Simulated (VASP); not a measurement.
# BiB (F-43m) in VASP: G0W0 quasiparticle levels with PBE

Aim: the G0W0 quasiparticle levels of BiB with PBE.

Everything below comes from runs of VASP 6.6.1. Logs are shortened: lines on timing, memory, paths and dates and some standing lists are left out, and cuts for length are marked.

### Step 1. The cell of the first run

It takes space group F-43m (No. 216, cubic). The conventional cell has a = 5.490 Å, b = 5.490 Å, c = 5.490 Å, α = 90.00°, β = 90.00°, γ = 90.00°. B (site symmetry -43m) has 4 Bi at 2.38 Å within 3.1 Å. Bi (site symmetry -43m) has 4 B at 2.38 Å within 3.1 Å.

### Step 2. G0W0 quasiparticle levels, PBE

Contents of POSCAR:

```
BiB
1.0
    0.0000000000      2.7448744693      2.7448744693
    2.7448744693      0.0000000000      2.7448744693
    2.7448744693      2.7448744693      0.0000000000
B Bi
1 1
Direct
    0.0000000000      0.0000000000      0.0000000000
    0.2500000000      0.2500000000      0.2500000000
```

Contents of INCAR.step1:

```
SYSTEM = BiB
  PREC = Accurate
  ENCUT = 500
  EDIFF = 1E-8
  ISMEAR = 0
  SIGMA = 0.01
  LREAL = .False.
  LASPH = .True.
  NELM = 80
  ALGO = Normal
  LWAVE = .True.
  LCHARG = .False.
  GGA = PE
```

Contents of INCAR.step2:

```
SYSTEM = BiB
  PREC = Accurate
  ENCUT = 500
  EDIFF = 1E-8
  ISMEAR = 0
  SIGMA = 0.01
  LREAL = .False.
  LASPH = .True.
  NELM = 1
  ALGO = Exact
  LWAVE = .True.
  LCHARG = .False.
  GGA = PE
  NBANDS = 236
  LOPTICS = .True.
  ISTART = 1
```

Contents of INCAR.step3:

```
SYSTEM = BiB
  PREC = Accurate
  ENCUT = 500
  EDIFF = 1E-8
  ISMEAR = 0
  SIGMA = 0.01
  LREAL = .False.
  LASPH = .True.
  ALGO = EVGW0
  LWAVE = .False.
  LCHARG = .False.
  GGA = PE
  NELMGW = 1
  NBANDS = 236
  ENCUTGW = 180.0
  NOMEGA = 48
  PRECFOCK = Fast
  ISTART = 1
  NBANDSGW = 18
```

Contents of KPOINTS:

```
regular mesh
0
Gamma
  6 6 6
  0 0 0
```

Potentials or basis: VASP PAW PBE potentials, release 64 (B_GW, Bi_d_GW).

Run with:

```bash
> cat potpaw_PBE.64/B_GW/POTCAR potpaw_PBE.64/Bi_d_GW/POTCAR > POTCAR
> cp INCAR.step1 INCAR
> mpirun -np 1 vasp_std > vasp.out
> cp INCAR.step2 INCAR
> mpirun -np 1 vasp_std > vasp.out
> cp INCAR.step3 INCAR
> mpirun -np 1 vasp_std > vasp.out
```

OUTCAR:

```text
SYSTEM = BiB
   PREC = Accurate
   ENCUT = 500
   EDIFF = 1E-8
   ISMEAR = 0
   LREAL = .False.
   LASPH = .True.
   GGA = PE
   NELMGW = 1
   ENCUTGW = 180.0
   PRECFOCK = Fast
   ISTART = 1

 ion  position               nearest neighbor table
   1  0.000  0.000  0.000-   2 2.38   2 2.38   2 2.38   2 2.38
   2  0.250  0.250  0.250-   1 2.38   1 2.38   1 2.38   1 2.38

  LATTYP: Found a face centered cubic cell.
 ALAT       =     5.4897489386

  Lattice vectors:

 A1 = (   0.0000000000,   2.7448744693,   2.7448744693)
 A2 = (   2.7448744693,   0.0000000000,   2.7448744693)
 A3 = (   2.7448744693,   2.7448744693,   0.0000000000)

Analysis of symmetry for initial positions (statically):
=====================================================================
 Subroutine PRICEL returns:
 Original cell was already a primitive cell.

 Routine SETGRP: Setting up the symmetry group for a
 face centered cubic supercell.

 Subroutine GETGRP returns: Found 24 space group operations
 (whereof 24 operations were pure point group operations)
 out of a pool of 48 trial point group operations.

The static configuration has the point symmetry T_d .

Analysis of symmetry for dynamics (positions and initial velocities):
=====================================================================
 Subroutine PRICEL returns:
 Original cell was already a primitive cell.

 Routine SETGRP: Setting up the symmetry group for a
 face centered cubic supercell.

 Subroutine GETGRP returns: Found 24 space group operations
 (whereof 24 operations were pure point group operations)
 out of a pool of 48 trial point group operations.

The dynamic configuration has the point symmetry T_d .

 Subroutine INISYM returns: Found 24 space group operations
 (whereof 24 operations are pure point group operations),
 and found     1 'primitive' translations

----------------------------------------------------------------------------------------

                                     Primitive cell

  volume of cell :      41.3616

  direct lattice vectors                    reciprocal lattice vectors
     0.000000000  2.744874469  2.744874469    -0.182157693  0.182157693  0.182157693
     2.744874469  0.000000000  2.744874469     0.182157693 -0.182157693  0.182157693
     2.744874469  2.744874469  0.000000000     0.182157693  0.182157693 -0.182157693

  length of vectors
     3.881838701  3.881838701  3.881838701     0.315506379  0.315506379  0.315506379

  position of ions in fractional coordinates (direct lattice)
     0.000000000  0.000000000  0.000000000
     0.250000000  0.250000000  0.250000000

  ion indices of the primitive-cell ions
   primitive index   ion index
                 1           1
                 2           2

----------------------------------------------------------------------------------------

 KPOINTS: regular mesh

Automatic generation of k-mesh.
 Grid dimensions read from file:
 generate k-points for:    6    6    6

 Generating k-lattice:

  Cartesian coordinates                     Fractional coordinates (reciprocal lattice)
    -0.030359615  0.030359615  0.030359615     0.166666667  0.000000000  0.000000000
     0.030359615 -0.030359615  0.030359615     0.000000000  0.166666667  0.000000000
     0.030359615  0.030359615 -0.030359615     0.000000000  0.000000000  0.166666667

  Length of vectors
     0.052584396  0.052584396  0.052584396

  Shift w.r.t. Gamma in fractional coordinates (k-lattice)
     0.000000000  0.000000000  0.000000000

 Subroutine IBZKPT returns following result:
 ===========================================

 Found     16 irreducible k-points:

 Following reciprocal coordinates:
            Coordinates               Weight
  0.000000  0.000000  0.000000      1.000000
  0.166667  0.000000  0.000000      8.000000
  0.333333  0.000000  0.000000      8.000000
  0.500000  0.000000  0.000000      4.000000
  0.166667  0.166667  0.000000      6.000000
  0.333333  0.166667  0.000000     24.000000
[... 8 lines left out ...]
 -0.333333  0.333333  0.166667     24.000000
 -0.333333  0.500000  0.166667     12.000000
   k-points           NKPTS =     16   k-points in BZ     NKDIM =    216   number of bands    NBANDS=    236
   number of dos      NEDOS =    301   number of ions     NIONS =      2
   total plane-waves  NPLWV =  21952
   dimension x,y,z NGX =    28 NGY =   28 NGZ =   28
   dimension x,y,z NGXF=    56 NGYF=   56 NGZF=   56
   ions per type =               1   1
   NGX,Y,Z   is equivalent  to a cutoff of  11.99, 11.99, 11.99 a.u.
   NGXF,Y,Z  is equivalent  to a cutoff of  23.98, 23.98, 23.98 a.u.
 SYSTEM =  BiB
   PREC   = accura    normal or accurate (medium, high low for compatibility)
   ISTART =      1    job   : 0-new  1-cont  2-samecut
   ICHARG =      0    charge: 1-file 2-atom 10-const
   ISPIN  =      1    spin polarized calculation?
   LNONCOLLINEAR =      F non collinear calculations
   LSORBIT =      F    spin-orbit coupling
   LASPH  =      T    aspherical Exc in radial PAW
   ENCUT  =  500.0 eV  36.75 Ry    6.06 a.u.   7.08  7.08  7.08*2*pi/ulx,y,z
   NELM   =     60;   NELMIN=  2; NELMDL=  0     # of ELM steps
   EDIFF  = 0.1E-07   stopping-criterion for ELM
   LREAL  =      F    real-space projection
   EDIFFG = 0.1E-06   stopping-criterion for IOM
   NSW    =      0    number of steps for IOM
   IBRION =     -1    ionic relax: 0-MD 1-quasi-New 2-CG
   NFREE  =      0    steps in history (QN), initial steepest desc. (CG)
   ISIF   =      0    stress and relaxation
   ISYM   =      3    0-nonsym 1-usesym 2-fastsym
   POTIM  = 0.5000    time-step for ionic-motion
   TEBEG  =    0.0;   TEEND  =   0.0 temperature during run
   PSTRESS=    0.0 pullay stress
   NELECT =      20.0000    total number of electrons
   NUPDOWN=      -1.0000    fix difference up-down
   EMIN   =  10.00;   EMAX   =-10.00  energy-range for DOS
   EFERMI =   0.00;   METHOD = LEGACY
   ISMEAR =     0;   SIGMA  =   0.01  broadening in eV -4-tet -1-fermi 0-gaus
   EFERMI_NEDOS =   21; number of points for ismear=-14 and -15
   IALGO  =     38    algorithm
   IMIX   =      4    mixing-type and parameters
     AMIX     =   0.40;   BMIX     =  1.00
     AMIX_MAG =   1.60;   BMIX_MAG =  1.00
  volume/ion in A,a.u.               =      20.68       139.56
  Fermi-wavevector in a.u.,A,eV,Ry     =   1.284948  2.428200 22.464475  1.651092
  Thomas-Fermi vector in A             =   2.417112
   LORBIT       =      0    0 simple, 1 ext, 2 COOP (PROOUT), +10 PAW based schemes
   GGA     = PE    functional components
   LHFCALC =     T    Hartree Fock is set to
   PRECFOCK=fast      Normal, Fast or Accurate (Low or Medium for compatibility)
   ENCUT4O =  -1.0   cutoff for four orbital integrals eV
   NKREDX  =     1    reduce k-point grid by
   NKREDY  =     1    reduce k-point grid by
   NKREDZ  =     1    reduce k-point grid by
   AEXX    =    1.0000 exact exchange contribution
   HFSCREEN=    0.0000 screening length (either q_TF or 0.3 A-1)
   HFSCREENC=   0.0000 screening length for correlation (either q_TF or 0.3 A-1)
   ENCUTFOCK=  -1.0 apply spherical cutoff to Coloumb kernel
   IVDW    =     0    specifies the selected vdW correction
   LEPSILON=     F    determine dielectric tensor
   LRPA    =     F    only Hartree local field effects (RPA)
   LRPAFORCE           =     F    calculate RPA forces
   ENCUTGW             = 180.0    cutoff for response function in eV
   ENCUTGWSOFT         = 144.0    soft cutoff for Coulomb kernel in GW response function in eV
   ENCUTLF             =  -1.0    cutoff for local field effects
   NELMGW              =     1    number of iterations in solving QP/BSE equation
   NELMHF              =     1    number of iterations in the inner HF iteration
   NKREDLFX            =     1    NKREDLFY  =   1   NKREDLFZ  =   1
 non-spin polarized calculation
 Gauss-broadening in eV      SIGMA  =   0.01
  energy-cutoff  :      500.00
  volume of cell :       41.36
 maximum number of plane-waves:      1067
  NGX = 16; NGY = 16; NGZ = 16
   NGX = 15   NGY = 15   NGZ = 15
 maximum number of plane-waves:       259

 QP shifts <psi_nk| G(iteration)W_0 |psi_nk>: iteration 1
 for sc-GW calculations column KS-energies equals QP-energies in previous step
 and V_xc(KS)=  KS-energies - (<T + V_ion + V_H > + <T+V_H+V_ion>^1  + <V_x>^1)

 k-point   1 :       0.0000    0.0000    0.0000
  band No.  KS-energies  QP-energies   sigma(KS)   V_xc(KS)     V^pw_x(r,r')   Z            occupation Imag(sigma)

      1    -149.2930    -162.7210     -30.1915     -13.1192     -38.0351       0.7865       2.0000       1.7904
      2     -18.8306     -22.0161     -22.1263     -18.1523     -27.0195       0.8016       2.0000       1.2627
      3     -18.8306     -22.0161     -22.1263     -18.1523     -27.0195       0.8016       2.0000       1.2627
      4     -18.8306     -22.0161     -22.1263     -18.1523     -27.0195       0.8016       2.0000       1.2627
      5     -18.7465     -21.9069     -22.1366     -18.1876     -26.9769       0.8003       2.0000       1.2020
      6     -18.7465     -21.9069     -22.1366     -18.1876     -26.9769       0.8003       2.0000       1.2020
[... 10 lines left out ...]
     17      14.8704      15.5027      -7.6914      -8.4359      -2.7834       0.8492       0.0000      -1.1198
     18      14.8704      15.5027      -7.6914      -8.4359      -2.7834       0.8492       0.0000      -1.1198

 k-point   2 :       0.1667    0.0000    0.0000
  band No.  KS-energies  QP-energies   sigma(KS)   V_xc(KS)     V^pw_x(r,r')   Z            occupation Imag(sigma)

      1    -149.2926    -162.8018     -30.1916     -13.1182     -38.0350       0.7912       2.0000       1.7902
      2     -18.8289     -22.0148     -22.1247     -18.1517     -27.0202       0.8019       2.0000       1.2642
      3     -18.8206     -22.0087     -22.1346     -18.1613     -27.0243       0.8024       2.0000       1.2589
      4     -18.8206     -22.0087     -22.1346     -18.1613     -27.0243       0.8024       2.0000       1.2589
      5     -18.7455     -21.9087     -22.1379     -18.1882     -26.9787       0.8009       2.0000       1.2031
      6     -18.7455     -21.9087     -22.1379     -18.1882     -26.9787       0.8009       2.0000       1.2031
[... 10 lines left out ...]
     17      13.7494      14.3350      -8.3043      -8.9964      -3.6695       0.8461       0.0000      -0.9938
     18      14.4441      15.0191      -7.9372      -8.6135      -3.0878       0.8503       0.0000      -1.1050

 k-point   3 :       0.3333    0.0000    0.0000
  band No.  KS-energies  QP-energies   sigma(KS)   V_xc(KS)     V^pw_x(r,r')   Z            occupation Imag(sigma)
[... 265 lines left out ...]
      1    -149.2929    -162.7531     -30.1915     -13.1189     -38.0347       0.7884       2.0000       1.7900
      2     -18.8245     -22.0093     -22.1220     -18.1540     -27.0290       0.8026       2.0000       1.2755
      3     -18.7973     -21.9805     -22.1406     -18.1725     -27.0169       0.8022       2.0000       1.2423
      4     -18.7644     -21.9502     -22.1655     -18.1984     -27.0323       0.8030       2.0000       1.2371
      5     -18.7503     -21.9201     -22.1481     -18.1946     -26.9981       0.8018       2.0000       1.2125
      6     -18.7315     -21.9033     -22.1581     -18.2043     -26.9989       0.8022       2.0000       1.2058
[... 10 lines left out ...]
     17      16.7898      17.7328      -9.2737     -10.3816      -3.9330       0.8512       0.0000      -1.3750
     18      17.6594      18.7068      -9.7385     -10.9644      -4.4062       0.8543       0.0000      -1.3917

 k-point  16 :      -0.3333    0.5000    0.1667
  band No.  KS-energies  QP-energies   sigma(KS)   V_xc(KS)     V^pw_x(r,r')   Z            occupation Imag(sigma)

      1    -149.2931    -162.7175     -30.1913     -13.1193     -38.0345       0.7863       2.0000       1.7900
      2     -18.8427     -22.0235     -22.1031     -18.1360     -27.0140       0.8018       2.0000       1.2789
      3     -18.7733     -21.9493     -22.1385     -18.1780     -27.0019       0.8019       2.0000       1.2305
      4     -18.7733     -21.9493     -22.1385     -18.1780     -27.0019       0.8019       2.0000       1.2305
      5     -18.7445     -21.9363     -22.2027     -18.2338     -27.0672       0.8042       2.0000       1.2304
      6     -18.7262     -21.8965     -22.1551     -18.2049     -26.9921       0.8026       2.0000       1.2023
[... 10 lines left out ...]
     17      17.3798      18.4350     -10.1411     -11.3731      -4.7545       0.8566       0.0000      -1.4436
     18      17.7015      18.7758      -9.4727     -10.7372      -4.1185       0.8496       0.0000      -1.3410
```

Run time: 64 min. Hardware: 1 thread of Intel Xeon 8259CL, shared host; peak memory 1.4 GiB.

Results:

| Item | Value |
| --- | --- |
| Quasiparticle gap | 1.14 eV |
| Least direct quasiparticle gap | 1.14 eV |
| Band gap of the starting levels on the mesh | 0.28 eV |
| Least direct gap of the starting levels on the mesh | 0.28 eV |

Caveat: screening cutoff and mesh are small and nothing is extrapolated, so the quasiparticle values aren't converged; spin-orbit coupling is left out, which moves the levels of the heavy elements.

Checking the settings:

There is a warning in the output of the VASP run above:

```
Automatic setting of frequency mesh for GW failed. Frequency mesh
properly not suitable for determining QP energies. Consider
increasing number of kpoints.
```

The frequency grid, with NOMEGA = 48 and OMEGAMAX left to VASP, is too coarse for a Kohn–Sham gap of 0.28 eV. The warning speaks of k-points, but it appears when OMEGAMAX/NOMEGA is more than about half the Kohn–Sham gap, and a denser frequency grid ends it on the same k mesh.

The run was repeated with these lines in the INCAR, and nothing else changed:

```
NOMEGA = 240
OMEGAMAX = 30
```

The warning no longer appears. A third run, with NOMEGA = 368, tests whether that is enough.

|  | first run | second run | third run |
| --- | --- | --- | --- |
| quasiparticle gap (eV) | 1.14 | 0.65 | 0.65 |

The coarse grid made the gap 0.49 eV too wide. Refining further doesn't move it, so about 0.65 eV is the value to keep from these settings. The k mesh, the bands and the response cutoff are unchanged, so this says nothing about their convergence.

All runs used VASP 6.6.1, the later ones in a build with local bug fixes that don't change this comparison. The second took 27 min on one core of an Intel Xeon 6975P-C, on a shared host.
